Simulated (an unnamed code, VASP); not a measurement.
## MgO: VASP beside the unnamed code

One calculation is typed for both programs; each brings its own data sets. How far apart do they land? Valence electrons are named where the data sets of a main pair hold unlike numbers.

Main program and level: unnamed code; plane waves, with VASP 6.6.1 beside it; LDA.

## (1) Set-up

It takes space group P6_3mc (No. 186, hexagonal). The conventional cell has a = 3.308 Å, b = 3.308 Å, c = 4.983 Å, α = 90.00°, β = 90.00°, γ = 120.00°. Nearest to Mg lie 4 O at 1.97 to 1.99 Å. Nearest to O lie 4 Mg at 1.97 to 1.99 Å. Farther neighbours and most contacts between anions are not listed.

## (2) VASP: single point, LDA

With cell and atoms fixed, the geometry can't cause a difference; cores, projectors, grids and the points listed under the comparison can.

Lines of VASP's logs that name or quote its potential files are left out.

INCAR

```
SYSTEM = MgO
PREC = Accurate
ENCUT = 520
EDIFF = 1E-07
NELM = 100
ISMEAR = 0
SIGMA = 0.01
LREAL = .FALSE.
ALGO = Normal
GGA = CA
NBANDS = 14
LORBIT = 11
LWAVE = .FALSE.
LCHARG = .FALSE.
KPAR = 4
```

POSCAR

```
MgO
1.0
    3.3077869865      0.0000000000      0.0000000000
   -1.6538934933      2.8646275606      0.0000000000
    0.0000000000      0.0000000000      4.9828816700
Mg O
2 2
Direct
    0.6666666667      0.3333333333      0.5021597400
    0.3333333333      0.6666666667      0.0021597400
    0.6666666667      0.3333333333      0.9024402600
    0.3333333333      0.6666666667      0.4024402600
```

KPOINTS

```
Automatic mesh
0
Gamma
7 7 4
0 0 0
```

PAW data sets: Mg and O (PBE family, release 64).

The run is started by

```sh
> mpirun -np 4 vasp_std
```

Numbers of over 12 decimals in the logs are rounded to 6 here.

The log of the run:

```text
[banner, memory and clock lines left out]
running    4 mpi-ranks, on    1 nodes
 distrk:  each k-point on    1 cores,    4 groups
 distr:  one band on    1 cores,    1 groups

 POSCAR found type information on POSCAR MgO
 POSCAR found :  2 types and       4 ions
|                                                                             |
|               ----> ADVICE to this user running VASP <----                  |
|                                                                             |
|     You enforced a specific xc type in the INCAR file but a different       |
|     [... a line on the potential file left out ...]
|     I HOPE YOU KNOW WHAT YOU ARE DOING!                                     |
|                                                                             |

 LDA part: xc-table for (Slater(with rela. corr.)+CA(PZ))
 , standard interpolation
 POSCAR, INCAR and KPOINTS ok, starting setup
 FFT: planning ... GRIDC
 FFT: planning ... GRID_SOFT
 FFT: planning ... GRID
 WAVECAR not read
 entering main loop
       N       E                     dE             d eps       ncg     rms          rms(c)
DAV:   1     0.618526617359E+02    0.61853E+02   -0.75641E+03   672   0.101E+03
DAV:   2    -0.253015505222E+02   -0.87154E+02   -0.80831E+02   884   0.212E+02
DAV:   3    -0.299718511108E+02   -0.46703E+01   -0.46550E+01   846   0.519E+01
DAV:   4    -0.299942686861E+02   -0.22418E-01   -0.22415E-01   798   0.433E+00
DAV:   5    -0.299943918081E+02   -0.12312E-03   -0.12312E-03   846   0.312E-01    0.109E+01
DAV:   6    -0.262209490942E+02    0.37734E+01   -0.12668E+01   690   0.281E+01    0.388E+00
DAV:   7    -0.261068374150E+02    0.11411E+00   -0.26280E-01   720   0.427E+00    0.211E+00
DAV:   8    -0.260457941517E+02    0.61043E-01   -0.11189E-01   828   0.370E+00    0.461E-01
DAV:   9    -0.260434833747E+02    0.23108E-02   -0.61849E-03   834   0.717E-01    0.115E-01
DAV:  10    -0.260436471958E+02   -0.16382E-03   -0.13273E-04   744   0.997E-02    0.112E-02
DAV:  11    -0.260436463490E+02    0.84676E-06   -0.15007E-05   900   0.284E-02    0.936E-03
DAV:  12    -0.260436458980E+02    0.45103E-06   -0.26672E-06   780   0.142E-02    0.164E-03
DAV:  13    -0.260436458624E+02    0.35616E-07   -0.10168E-07   594   0.294E-03
   1 F= -.26043646E+02 E0= -.26043646E+02  d E =-.370013E-25
```

Parts of OUTCAR (step 2):

```text
ion  position               nearest neighbor table
   1  0.667  0.333  0.502-   4 1.97   4 1.97   4 1.97   3 1.99   2 3.14   2 3.14   2 3.14   2 3.14
                             2 3.14   2 3.14
   2  0.333  0.667  0.002-   3 1.97   3 1.97   3 1.97   4 1.99   1 3.14   1 3.14   1 3.14   1 3.14
                             1 3.14   1 3.14
   3  0.667  0.333  0.902-   2 1.97   2 1.97   2 1.97   1 1.99
   4  0.333  0.667  0.402-   1 1.97   1 1.97   1 1.97   2 1.99

  LATTYP: Found a hexagonal cell.
 ALAT       =     3.3077869865
 C/A-ratio  =     1.5064094787

 Subroutine GETGRP returns: Found 12 space group operations
 (whereof  6 operations were pure point group operations)

The static configuration has the point symmetry C_3v.
 The point group associated with its full space group is C_6v.

 Found     24 irreducible k-points:

   k-points           NKPTS =     24   k-points in BZ     NKDIM =     24   number of bands    NBANDS=     14

   dimension x,y,z NGX =    28 NGY =   28 NGZ =   40
   dimension x,y,z NGXF=    56 NGYF=   56 NGZF=   80

   ENCUT  =  520.0 eV  38.22 Ry    6.18 a.u.   6.15  6.15  9.26*2*pi/ulx,y,z

   NELECT =      16.0000    total number of electrons

 k-points in reciprocal lattice and weights: Automatic mesh
   0.00000000  0.00000000  0.00000000       0.005
   0.14285714  0.00000000  0.00000000       0.031
   0.28571429  0.00000000  0.00000000       0.031
   0.42857143  0.00000000  0.00000000       0.031
   0.14285714  0.14285714  0.00000000       0.031
   0.28571429  0.14285714  0.00000000       0.061
   0.42857143  0.14285714  0.00000000       0.031
   0.28571429  0.28571429  0.00000000       0.031
   0.00000000  0.00000000  0.25000000       0.010
[...]
0.42857143  0.14285714  0.50000000       0.031
   0.28571429  0.28571429  0.50000000       0.031

 average (electrostatic) potential at core
       1 -36.0617       2 -36.0617       3 -71.2293       4 -71.2293

 E-fermi :   0.8499

 k-point     1 :       0.0000    0.0000    0.0000
  band No.  band energies     occupation
    ...
      4      -0.0181      2.00000
      5      -0.0181      2.00000
      6       0.3288      2.00000
      7       0.3288      2.00000
      8       0.7805      2.00000
      9       4.1458      0.00000
     10       9.1112      0.00000
     11      10.9464      0.00000
     12      14.6058      0.00000
     13      14.6058      0.00000
    ...

 k-point     2 :       0.1429    0.0000    0.0000
  band No.  band energies     occupation
    ...
      4      -0.5299      2.00000
      5      -0.2089      2.00000
      6      -0.1471      2.00000
      7       0.3371      2.00000
      8       0.7052      2.00000
      9       5.0303      0.00000
     10       9.6340      0.00000
     11      10.7702      0.00000
     12      12.8023      0.00000
     13      14.9358      0.00000
    ...

 k-point     3 :       0.2857    0.0000    0.0000
  band No.  band energies     occupation
    ...
      4      -1.5902      2.00000
      5      -0.9168      2.00000
      6      -0.3786      2.00000
      7       0.3064      2.00000
      8       0.4526      2.00000
      9       6.6415      0.00000
     10       9.7519      0.00000
     11      10.4643      0.00000
     12      11.7918      0.00000
     13      13.4862      0.00000
    ...

  Total       -1.1806481     -1.1806481     -1.0747460      0.0000000      0.0000000     -0.0000000
  in kB      -40.0631217    -40.0631217    -36.4695298      0.0000000      0.0000000     -0.0000000
  external PRESSURE =     -38.8652577 kB  Pullay stress =       0.0000000 kB

  energy-cutoff  :      520.00
  volume of cell :       47.22
      direct lattice vectors                 reciprocal lattice vectors
     3.307786987  0.000000000  0.000000000     0.302316928  0.174542760  0.000000000
    -1.653893493  2.864627561  0.000000000     0.000000000  0.349085519  0.000000000
     0.000000000  0.000000000  4.982881670     0.000000000  0.000000000  0.200687086

 POSITION                                       TOTAL-FORCE (eV/Angst)
 -----------------------------------------------------------------------------------
      1.65389      0.95488      2.50220         0.000000      0.000000      0.034673
     -0.00000      1.90975      0.01076        -0.000000     -0.000000      0.034673
      1.65389      0.95488      4.49675        -0.000000      0.000000     -0.034673
     -0.00000      1.90975      2.00531         0.000000     -0.000000     -0.034673
 -----------------------------------------------------------------------------------
    total drift:                               -0.000000     -0.000000      0.001080

  FREE ENERGIE OF THE ION-ELECTRON SYSTEM (eV)
  ---------------------------------------------------
  free  energy   TOTEN  =       -26.0436458624 eV

  energy  without entropy=      -26.0436458624  energy(sigma->0) =      -26.04364586

 total charge
# of ion       s       p       d       tot
------------------------------------------
    1        0.170   0.194   0.083   0.446
    2        0.170   0.194   0.083   0.446
    3        1.532   3.522   0.000   5.054
    4        1.532   3.522   0.000   5.054
--------------------------------------------------
tot          3.404   7.432   0.165  11.002

[... 3 further parts left out ...]
```

The gap is read on the k-mesh alone, so it is an upper bound where the band edges lie off the mesh. The PAW data sets were made with PBE, though LDA sets exist; pressures can shift by 1 GPa and more with it.

## (3) the unnamed code: single point, LDA

The unnamed code runs on its default PAW (the set named soft_2) files.

The same cell, functional (in two slightly different forms), mesh and smearing now go to the unnamed code, which takes its cutoff from its data sets.

input.yaml

```yaml
crystal:
  lattice:
    - [3.3077869865, 0.0, 0.0]
    - [-1.6538934933, 2.8646275606, 0.0]
    - [0.0, 0.0, 4.98288167]
  atoms:
    - { symbol: Mg, position: [0.6666666667, 0.3333333333, 0.50215974] }
    - { symbol: Mg, position: [0.3333333333, 0.6666666667, 0.00215974] }
    - { symbol: O, position: [0.6666666667, 0.3333333333, 0.90244026] }
    - { symbol: O, position: [0.3333333333, 0.6666666667, 0.40244026] }
hamiltonian:
  xc: lda
  pseudopotentials: { kind: paw }
kpoints:
  mp_grid: { grid: [7, 7, 4] }
scf:
  occupations: { method: gaussian, width: 0.01 }
  n_extra_bands: 5
output:
  forces: true
  stress: true
  eigenvalues: true
```

The run is started by

```sh
> dft run input.yaml --threads 2 --pin off --max-ram 4608MiB --backend cpu --events-out ev --progress --plain --runs-dir out
```

The log of the run:

```text
scf.n_extra_bands = 5 over 16 filled bands (N_el = 32.0): the run solves 21 bands
Engine: dft, aarch64-unknown-linux-gnu
Pseudopotentials: kind: paw
Pseudopotential: Mg, paw, valence charge 10, recommended cutoff 420 eV (normal), Mg.paw
Pseudopotential: O, paw, valence charge 6, recommended cutoff 420 eV (normal), O.paw
Functional definition: SPW92
  exchange = slater_x
  correlation = pw_c
Crystal: 4 atoms, lattice volume = 47.216 Å³
Basis set: ecut = 420 eV, 929 PW (Γ)
Bands: 21, of which v1, the nominal top of the filled ones, is band 16 counted from 1 (15 counted from 0)
Symmetry: 12 space group operations
Space group: P63mc (ITA 186), of the structure as read, at distance tolerance 3.6e-5 Å
k-points: 24 of 196 (time reversal used)
Non-local potential: Mg, projectors of the file, l = 0: 3, l = 1: 2, l = 2: 1
Non-local potential: O, projectors of the file, l = 0: 2, l = 1: 2, l = 2: 1
PAW form: soft (Blöchl's): semilocal exchange-correlation on the pseudo side does not see the compensation charge
PAW frozen core: Mg, regenerated for the run's functional, and the local potential with it (the file was generated under x = pbe(κ = 0.804, μ = 0.219515), c = pbe(β = 0.066725))
PAW frozen core: O, regenerated for the run's functional, and the local potential with it (the file was generated under x = pbe(κ = 0.804, μ = 0.219515), c = pbe(β = 0.066725))
PAW one-centre angular grid: Mg, 110 points (default); XC on 64 Gauss nodes
PAW one-centre angular grid: O, 110 points (default); XC on 64 Gauss nodes
Initial density: superposition of atomic densities (neutral atoms: chi_scale 0, normalization atom), corrected by the library's trained network
Initial wavefunctions: pseudopotential atomic-orbital guess
Functional: x = slater, c = lda
SCF iter   1: F=—  HF=-4919.591975 eV  |F-HF|=—  |Δ(HF+E_count)|=         —  Δρ=1.67e-2  dr2=1.18e-1  ethr=1.77e-3  ⟨swp⟩=6.1  Hψ=2492  notcnv=0
preconditioner: auto → Resta (q_TF=auto, 2.557 Å⁻¹)  ε∞=3.2  [insulator: Δε(μ)=3.154 eV  Ē_g=14.587 eV  σ=0.010 eV  W_gap=1.00  n_scr=22 (ndim 8)  ℏωp=21.6 eV  f_vac=0.033  D(μ)=0.00/eV (n_scr^D=0)  ε∞_Penn≈3.2]
SCF iter   2: F=—  HF=-4919.553872 eV  |F-HF|=—  |Δ(HF+E_count)|=   3.81e-2  Δρ=5.07e-3  dr2=3.80e-3  ethr=3.70e-4  ⟨swp⟩=2.0  Hψ=907  notcnv=0  defer=24
SCF iter   3: F=—  HF=-4919.551783 eV  |F-HF|=—  |Δ(HF+E_count)|=   2.09e-3  Δρ=1.89e-3  dr2=1.10e-3  ethr=1.19e-5  ⟨swp⟩=2.7  Hψ=937  notcnv=0  defer=24
SCF iter   4: F=—  HF=-4919.551388 eV  |F-HF|=—  |Δ(HF+E_count)|=   3.95e-4  Δρ=4.61e-4  dr2=7.03e-5  ethr=3.43e-6  ⟨swp⟩=3.0  Hψ=904  notcnv=0  defer=24
SCF iter   5: F=—  HF=-4919.551373 eV  |F-HF|=—  |Δ(HF+E_count)|=   1.55e-5  Δρ=5.24e-5  dr2=6.37e-7  ethr=2.20e-7  ⟨swp⟩=1.7  Hψ=616  notcnv=0  defer=24
SCF iter   6: F=-4919.551373 eV  HF=-4919.551373 eV  |F-HF|=5.33e-8  |Δ(HF+E_count)|=   2.07e-7  Δρ=1.16e-5  dr2=2.94e-8  ethr=3.13e-10  ⟨swp⟩=8.0  Hψ=2326  notcnv=0
SCF 1 converged in 6 iterations: F = -4919.551373 eV  dr2 = 2.94e-8
  greatest PAW one-centre occupation: 1.000 electrons in one spin orbital (limit 2), on the Mg atom at site 0 (counted from 0), in its partial waves of l = 1
SCF converged after 6 iterations
Free energy (F): -4919.551373 eV
Harris-Foulkes:  -4919.551373 eV  (|F-HF|=5.33e-8)
Internal energy: -4919.551373 eV  (E = F + TS)
E sigma→0 (E₀):  -4919.551373 eV
Fermi energy:    6.367505 eV
--- Per-component energies (eV) ---
  E_band       = -675.189908
  E_kinetic    = 506.157272
  E_local      = -3727.642101  (includes V_loc(G=0)·N_el)
  E_nonlocal   = 291.637551
  E_hartree    = 1324.005237
  E_xc         = -205.536453
  E_vxc        = -265.242690  (∫ρ·V_xc dr)
  E_paw        = -835.699959  (= ΣΔE_a)
  E_vpaw       = -128.110132  (= ΣTr[D̂ρ^β])
  E_aug_tail   = 0.005044  (compensation charges beyond the density's cutoff)
  E_ewald      = -2272.972765
  E_core_change = 0.494802  (= ΣΔE_core)
  E_smearing   = -0.000000  (= −TS)
  E_closure    = -0.000000  (closes the sum)
  Σ components = -4919.551373   (vs F -4919.551373, Δ=0.00e0)
--- Forces (eV/Å), atoms counted from 1 ---
  atom   1  Mg     0.00000000    -0.00000000     0.03975931
  atom   2  Mg    -0.00000000     0.00000000     0.03975931
  atom   3  O     -0.00000000    -0.00000000    -0.03977437
  atom   4  O     -0.00000000     0.00000000    -0.03977437
  max |Σ_I F_I| component: 3.01e-5 eV/Å
--- Stress (GPa, compression-positive) ---
       -4.423549      -0.000000      -0.000000
        0.000000      -4.423549      -0.000000
       -0.000000      -0.000000      -3.932930
  P = ⅓ Tr σ = -4.2600 GPa (-42.600 kbar)
--- Band table (eV; the first three rows and the last of 24) ---
  k-point 0: bands = [... 12 lower, 3.8939, 4.2375, 4.2375, 4.6879, 8.0471, 13.0081, 14.8463, 18.5144, ... 1 higher]
  k-point 1: bands = [... 12 lower, 3.9424, 3.9424, 4.1851, 4.1851, 8.9421, 12.1105, 15.8055, 18.5634, ... 1 higher]
  k-point 2: bands = [... 12 lower, 4.0628, 4.0628, 4.0628, 4.0628, 10.5499, 10.5499, 17.6565, 17.6565, ... 1 higher]
  k-point 23: bands = [... 12 lower, 2.7554, 2.7554, 4.2672, 4.2672, 12.7349, 12.7349, 14.6639, 14.6639, ... 1 higher]
```

Wall time 4.5 s (2 threads of Arm Neoverse N1, shared host); peak memory 0.28 GiB.

The column dr2 measures how far the density is from self-consistency, as an energy; F and HF (Harris–Foulkes) agree once it is small.

The run ends at a pressure of -4.26 GPa, with forces up to 0.040 eV/Å.

## (4) Side by side

Known differences besides the potentials themselves: the two LDA forms differ slightly; the data sets hold 32 valence electrons in the unnamed code (on its default PAW (the set named soft_2) files) and 16 in VASP; the cutoff is 420 eV in the unnamed code and 520 eV in VASP; the unnamed code makes its cores anew for this functional, VASP keeps those of its PBE data sets; VASP's log shows a relativistic correction to its local exchange, the unnamed code's none. Total energies have different zeros and are not compared.

Compared:

```csv
quantity,unnamed code,VASP,difference
pressure (GPa),-4.26,-3.89,-0.37
pressure without the unnamed code's Pulay correction (GPa),-4.95,-3.89,-1.06
gap on the k mesh (eV),3.359,3.365,-0.006
```

Forces (eV/Å; atoms numbered as in POSCAR):

```csv
atom,"unnamed code x, y, z","VASP x, y, z"
Mg1,"0.000, 0.000, 0.040","0.000, 0.000, 0.035"
Mg2,"0.000, 0.000, 0.040","0.000, 0.000, 0.035"
O3,"0.000, 0.000, -0.040","0.000, 0.000, -0.035"
O4,"0.000, 0.000, -0.040","0.000, 0.000, -0.035"
```

The forces differ by 2.9 meV/Å r.m.s., which is 14.7 % of the r.m.s. force of 0.020 eV/Å (both taken over all components). A gap on the mesh is an upper bound, since the band edges may lie between its points. The unnamed code's pressure holds a Pulay correction of 0.69 GPa; VASP's holds none.

## (5) Outcome

```
difference in gap on the k mesh (single point, LDA) : -0.0061 eV
```

What this shows: The difference in gap on the k mesh is -0.0061 eV (single point, LDA), within the 0.08 eV picked in this series as the mark of a large difference. The data sets hold unlike numbers of valence electrons (32 in the unnamed code and 16 in VASP), so part of the differences may come from the potentials. 1 further pair of this series is not shown here. Such differences can come from data sets, numerical settings and the points named under the comparisons, not from the functional's error against experiment.

## Rerun: PBE's data sets in an LDA run

VASP's single point in step 2 uses LDA with data sets that were made with PBE. VASP accepts that, but the frozen core and the partial waves then belong to another functional, which can shift the pressure.

Below, "first run" is VASP's single point in step 2. The reruns take the LDA data sets of the same names, first at the same cutoff and then with the cutoff raised. Changes from the first run's INCAR to the rerun's:

```diff
-ENCUT = 520
+ENCUT = 1200
```

Started by `mpirun -np 4 vasp_std`, the last run ends with:

```text
DAV:  11    -0.262466406102E+02    0.24532E-05   -0.22648E-05   888   0.360E-02    0.100E-02
DAV:  12    -0.262466400525E+02    0.55763E-06   -0.35146E-06   762   0.165E-02    0.176E-03
DAV:  13    -0.262466399971E+02    0.55475E-07   -0.15039E-07   618   0.351E-03
   1 F= -.26246640E+02 E0= -.26246640E+02  d E =-.159949E-26
```

The runs side by side:

| run | release of the data sets | ENCUT (eV) | pressure (GPa) | gap (eV) |
| --- | --- | --- | --- | --- |
| first run | PBE 64 | 520 | -3.89 | 3.365 |
| the same again | PBE 64 | 520 | -3.89 | 3.365 |
| test | LDA 64 | 520 | -5.39 | 3.357 |
| test | LDA 64 | 730 | -5.56 | 3.361 |
| test | LDA 64 | 940 | -5.34 | 3.361 |
| rerun | LDA 64 | 1200 | -5.36 | 3.361 |

The last two rows agree within 0.001 eV and 0.03 GPa, so the tabulated values have converged to about that. The first run was on 4 MPI ranks of AMD EPYC 7R43 (Zen 3), shared host. The later ones used another build of VASP 6.6.1, on AMD EPYC (Zen 3 and Zen 4) in virtual machines on shared hosts, so their times compare only roughly.

The pressure goes from -3.89 to -5.36 GPa. The data sets alone move the pressure by -1.50 GPa, and the cutoff by +0.03 GPa. So for this pressure the mismatch of the data sets isn't small, whatever is said of it above. Single force components change by up to 0.015 eV/Å.

Beside the unnamed code, whose run is unchanged (differences are the unnamed code less VASP):

| quantity | unnamed code | VASP, first | VASP, rerun | difference, first | difference, rerun |
| --- | --- | --- | --- | --- | --- |
| gap (eV), the unnamed code on PAW | 3.359 | 3.365 | 3.361 | -0.006 | -0.002 |
| pressure (GPa), the unnamed code on PAW | -4.26 | -3.89 | -5.36 | -0.37 | +1.10 |

The r.m.s. difference from the unnamed code's forces, the unnamed code on PAW, goes from 2.9 to 5.5 meV/Å. The rerun lies farther from the unnamed code in 1 of these 2 rows, so this doesn't explain the difference. The unnamed code's own settings weren't tested.

[Lines on the potential files, build, host, timing and source positions are cut from VASP's logs without a mark.]

[Logs are printed without paths, hosts, clocks, repeated set-up lines and the standing remarks that a program may print on its own settings, such as how far it seeks lower states.]

[Hosts, paths, dates, database ids (printed as entryN), source tags and the programs' standing remarks are cut or masked in the printed files.]

[VASP runs that did not converge can be left out without a line of their own.]
